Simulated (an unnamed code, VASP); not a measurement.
# Te2Pt: VASP beside the unnamed code, part 3 of 3

Aim: how closely do two programs agree when they are given the same cell, functional and k mesh? The cell is taken from a series of runs on this material, whose earlier steps may have relaxed, scaled, displaced or heated it; both programs get it as it stands.

VASP 6.6.1 and the unnamed code.

So far: The structure; the unnamed code: zone-centre phonons, LDA, pair 1; VASP: zone-centre phonons, LDA, pair 1; Side by side.

## (5) VASP: zone-centre phonons, LDA, pair 2

Level of this step: LDA; plane waves and PAW (Pt, Te) (VASP).

Second derivatives magnify differences that forces hide, and they need a tight electronic threshold.

The input, INCAR:

```
SYSTEM = Te2Pt
PREC = Accurate
ENCUT = 500
EDIFF = 1E-08
NELM = 120
ISMEAR = 0
SIGMA = 0.01
LREAL = .FALSE.
ALGO = Normal
GGA = CA
NBANDS = 17
LASPH = .TRUE.
LORBIT = 11
LWAVE = .FALSE.
LCHARG = .FALSE.
ISIF = 2
LDIPOL = .TRUE.
IDIPOL = 3
DIPOL = 0.5 0.5 0.329
LVHAR = .TRUE.
IBRION = 8
GGA_COMPAT = .FALSE.
EFERMI = MIDGAP
NELMDL = -8
KPAR = 2
```

The input, POSCAR:

```
Te2Pt
1.0
    3.9374991884      0.0000000000      0.0000000000
   -1.9687495942      3.4099743245      0.0000000000
    0.0000000000      0.0000000000     30.4240000000
Pt Te
1 2
Direct
    0.0000000000      0.0000000000      0.3286878780
    0.3333333333      0.6666666667      0.3738433235
    0.6666666667      0.3333333333      0.2835324325
```

The input, KPOINTS:

```
Automatic mesh
0
Gamma
9 9 1
0 0 0
```

The projector-augmented-wave data sets are Pt and Te (LDA family, release 64).

Run with:

```bash
> mpirun -np 2 vasp_std
```

Numbers of over 12 decimals in the logs are rounded to 6 here.

Output:

```text
[... set-up lines as in an earlier step ...]
 entering main loop
       N       E                     dE             d eps       ncg     rms          rms(c)
DAV:   1     0.162300115777E+03    0.16230E+03   -0.62656E+03   408   0.857E+02
DAV:   2     0.313388791164E+01   -0.15917E+03   -0.14924E+03   633   0.146E+02
DAV:   3    -0.161089067771E+02   -0.19243E+02   -0.19094E+02   512   0.643E+01
DAV:   4    -0.165526248417E+02   -0.44372E+00   -0.44291E+00   613   0.110E+01
[...]
DAV:  30    -0.159654903965E+02   -0.17924E-07    0.33251E-10   436   0.301E-05    0.470E-05
DAV:  31    -0.159654904115E+02   -0.14982E-07    0.31276E-10   375   0.554E-05    0.146E-05
DAV:  32    -0.159654904159E+02   -0.43365E-08    0.35616E-10   384   0.145E-05
   1 F= -.15965490E+02 E0= -.15965490E+02  d E =0.000000E+00
 Linear response reoptimize wavefunctions to high precision
DAV:   1    -0.159654904184E+02   -0.25777E-08    0.36783E-10   381   0.863E-06
DAV:   2    -0.159654904184E+02    0.43656E-10    0.36932E-10   397   0.255E-06
 Linear response DOF=           4
 Linear response progress:
[...]
RMM:   8    -0.424245854223E-01    0.25451E-06    0.75207E-08  2538   0.264E-04    0.116E-04
RMM:   9    -0.424245697784E-01    0.15644E-07    0.10508E-08  2538   0.941E-05    0.430E-05
RMM:  10    -0.424245644961E-01    0.52823E-08   -0.24557E-08  2504   0.426E-05    0.697E-06
 first order change of Fermi-energy   0.42162E+00
 force on displaced ion       2 direction 1 :  -7.762  -0.001   0.001
 Linear response progress:
  Degree of freedom:   4/  4
       N       E                     dE             d eps       ncg     rms          rms(c)
RMM:   1    -0.827973309242E-01   -0.82797E-01    0.14053E-02  1127   0.120E+00
RMM:   2    -0.746133811673E-01    0.81839E-02   -0.33993E-03   723   0.334E-01    0.236E-01
RMM:   3    -0.721141064236E-01    0.24993E-02   -0.14547E-02   754   0.423E-01    0.207E-01
RMM:   4    -0.702704467504E-01    0.18437E-02   -0.15309E-03   700   0.160E-01    0.960E-02
[...]
RMM:  24    -0.704928686988E-01   -0.32351E-07   -0.60063E-09   589   0.307E-06    0.133E-06
RMM:  25    -0.704929297714E-01   -0.61073E-07   -0.20924E-09   651   0.384E-06    0.744E-07
RMM:  26    -0.704929393781E-01   -0.96067E-08   -0.32844E-09   455   0.223E-06    0.375E-07
 first order change of Fermi-energy   0.27762E-02
 force on displaced ion       2 direction 3 :  -0.000  -0.000  -9.646
 Linear response finished
```

From OUTCAR (step 5):

```text
  Total        0.1076361      0.1076361      0.0857398      0.0000000      0.0000000     -0.0000000
  in kB        0.4221633      0.4221633      0.3362830      0.0000000      0.0000000     -0.0000000
  external PRESSURE =       0.3935366 kB  Pullay stress =       0.0000000 kB

 POSITION                                       TOTAL-FORCE (eV/Angst)
 -----------------------------------------------------------------------------------
      0.00000      0.00000     10.00000        -0.000000      0.000000      0.000000
     -0.00000      2.27332     11.37381        -0.000000      0.000000      0.036971
      1.96875      1.13666      8.62619         0.000000     -0.000000     -0.036971
 -----------------------------------------------------------------------------------
    total drift:                               -0.000000     -0.000000      0.000005

[... 2 further parts left out ...]
```

## (6) the unnamed code: zone-centre phonons, LDA, pair 2

The same cell, functional (in two slightly different forms) and mesh now go to the unnamed code, which takes its cutoff from its data sets.

The cell is taken from a series of runs on this material, whose earlier steps may have relaxed, scaled, displaced or heated it; both programs get it as it stands.

The input, input.yaml:

```yaml
crystal:
  lattice:
    - [3.9374991884, 0.0, 0.0]
    - [-1.9687495942, 3.4099743245, 0.0]
    - [0.0, 0.0, 30.424]
  atoms:
    - { symbol: Pt, position: [0.0, 0.0, 0.328687878] }
    - { symbol: Te, position: [0.3333333333, 0.6666666667, 0.3738433235] }
    - { symbol: Te, position: [0.6666666667, 0.3333333333, 0.2835324325] }
  periodic: [true, true, false]
kpoints:
  mp_grid: { grid: [9, 9, 1] }
hamiltonian:
  xc: lda
  pseudopotentials: { kind: paw, paw: { folder: soft_1 }, xc_functional: pbe }
scf:
  occupations: { method: fixed }
output:
  eigenvalues: true
phonons:
  method: dfpt
```

Run with:

```bash
> dft run input.yaml --threads 4 --pin off --max-ram 16384MiB --backend cpu --events-out ev --progress --plain --runs-dir out
```

Output:

```text
[...]
Crystal: 3 atoms, lattice volume = 408.496 Å³
Basis set: ecut = 420 eV, 8093 PW (Γ), exchange–correlation on 54×54×432 points (8 copies of the dense FFT grid, shifted against one another)
Bands: 30, of which v1, the nominal top of the filled ones, is band 25 counted from 1 (24 counted from 0)
Symmetry: 12 space group operations
[...]
k-point 24: bands = [... 21 lower, -8.0177, -7.1361, -6.8871, -5.7118, -4.2229, -3.2660, -0.2931, 0.2390, ... 1 higher]
  ° read free of the cell's end (the report's vacuum.weakly_bound_levels)
[...]
ASR residual: 9.275e-5 → 0.000e0 eV/Å²; symmetrization residual: 1.467e-4 eV/Å²
[...]
ASR residual per site (eV/Å²): 9.28e-5 1.15e-6 1.16e-5
  Γ frequencies (cm⁻¹): 0.00 0.00 0.00 134.21 134.21 159.33 185.52 185.52 185.61
[...]
[key lines of the parts left out:]
SCF converged after 10 iterations
Free energy (F): -25901.665661 eV
Fermi energy:    -4.909941 eV
```

Elapsed: 67 s, on 4 threads of Arm Neoverse V2, shared host; peak memory 1.4 GiB.

## (7) Differences

What differs besides the data sets and the points named for the pairs above, as far as they apply: the data sets hold 50 valence electrons in the unnamed code (on its PAW soft_1 files) and 22 in VASP. Total energies have different zeros and are not compared.

The two programs side by side:

```csv
quantity,unnamed code,VASP,difference
optical mode 1 to 2 (cm⁻¹),134.2,134.6,-0.31 %
optical mode 3 (cm⁻¹),159.3,160.1,-0.50 %
optical mode 4 to 5 (cm⁻¹),185.5,185.8,-0.17 %
optical mode 6 (cm⁻¹),185.6,186.0,-0.21 %
```

Modes are paired by rising frequency, not by their patterns, so a pair may set unlike modes beside each other; they are those without the splitting of longitudinal modes. Where the cell holds vacuum, a pressure given here is an average over it and none of the material.

## (8) What came out

| Property | Result |
| --- | --- |
| r.m.s. difference of the optical zone-centre modes, each program's sorted by frequency (zone-centre phonons, LDA, pair 1) | 0.42 cm⁻¹ |
| r.m.s. difference of the optical zone-centre modes, each program's sorted by frequency (zone-centre phonons, LDA, pair 2) | 0.47 cm⁻¹ |

**Reading.** The r.m.s. difference of the optical zone-centre modes, each program's sorted by frequency is 0.42 cm⁻¹ (zone-centre phonons, LDA, pair 1). The data sets hold unlike numbers of valence electrons (50 in the unnamed code and 22 in VASP), so part of the differences may come from the potentials. Such differences can come from data sets, numerical settings and the points named under the comparisons, not from the functional's error against experiment.

## A check: the dipole correction in a response run

Step 3, named below, is in an earlier part.

The input of VASP's phonon run in step 3 combines linear response (IBRION = 8) with the dipole correction (LDIPOL). VASP doesn't warn of that, but in this version the combination can spoil the modes that move atoms along the normal.

The rerun leaves the dipole correction out. Changes to INCAR:

```diff
-LDIPOL = .TRUE.
-IDIPOL = 3
-DIPOL = 0.5 0.5 0.329
-LVHAR = .TRUE.
-KPAR = 2
+KPAR = 4
```

KPAR shares the k points among the ranks. Before and after:

| run | LDIPOL |
| --- | --- |
| first run | on |
| rerun | off |
| finite displacements | on |

The modes in cm⁻¹, with imaginary ones negative and each column sorted, so that a row need not be the same vibration throughout:

| no. | first run | rerun | finite displacements |
| --- | --- | --- | --- |
| 1 | -2.7 | 0.0 | 0.0 |
| 2 | 0.0 | 0.0 | 0.0 |
| 3 | 0.0 | 0.0 | 0.0 |
| 4 | 134.5 | 134.5 | 134.5 |
| 5 | 135.3 | 135.3 | 135.4 |
| 6 | 160.7 | 160.6 | 160.6 |
| 7 | 186.7 | 186.8 | 186.8 |
| 8 | 187.5 | 187.5 | 187.5 |
| 9 | 189.0 | 189.0 | 189.0 |

Finite displacements (IBRION = 6) are an independent check, and do work with the dipole correction. Row by row, the rerun and that check differ by at most 0.1 cm⁻¹. The first run was on 2 MPI ranks of Intel Xeon Platinum 8375C at 2.90GHz (Ice Lake), shared host. The new runs used another build of VASP 6.6.1, on 4 MPI ranks of AMD EPYC (Zen 4) in a virtual machine, shared host.

Other runs of this study shared this setting, and were rerun too (modes are numbered from the lowest):

| run | quantity | first | rerun |
| --- | --- | --- | --- |
| LDA phonon run (step 5) | mode 1 (cm⁻¹) | -2.7 | 0.0 |
|  | mode 4 (cm⁻¹) | 134.6 | 134.6 |

Row by row, the first run and the rerun differ by at most 2.7 cm⁻¹. The other numbers above are still those of the first settings.

[Lines on the potential files, build, host, timing and source positions are cut from VASP's logs without a mark.]

[Logs are printed without paths, hosts, clocks, repeated set-up lines and the standing remarks that a program may print on its own settings, such as how far it seeks lower states.]

[Hosts, paths, dates, database ids (printed as entryN), source tags and the programs' standing remarks are cut or masked in the printed files.]

[VASP runs that did not converge can be left out without a line of their own.]
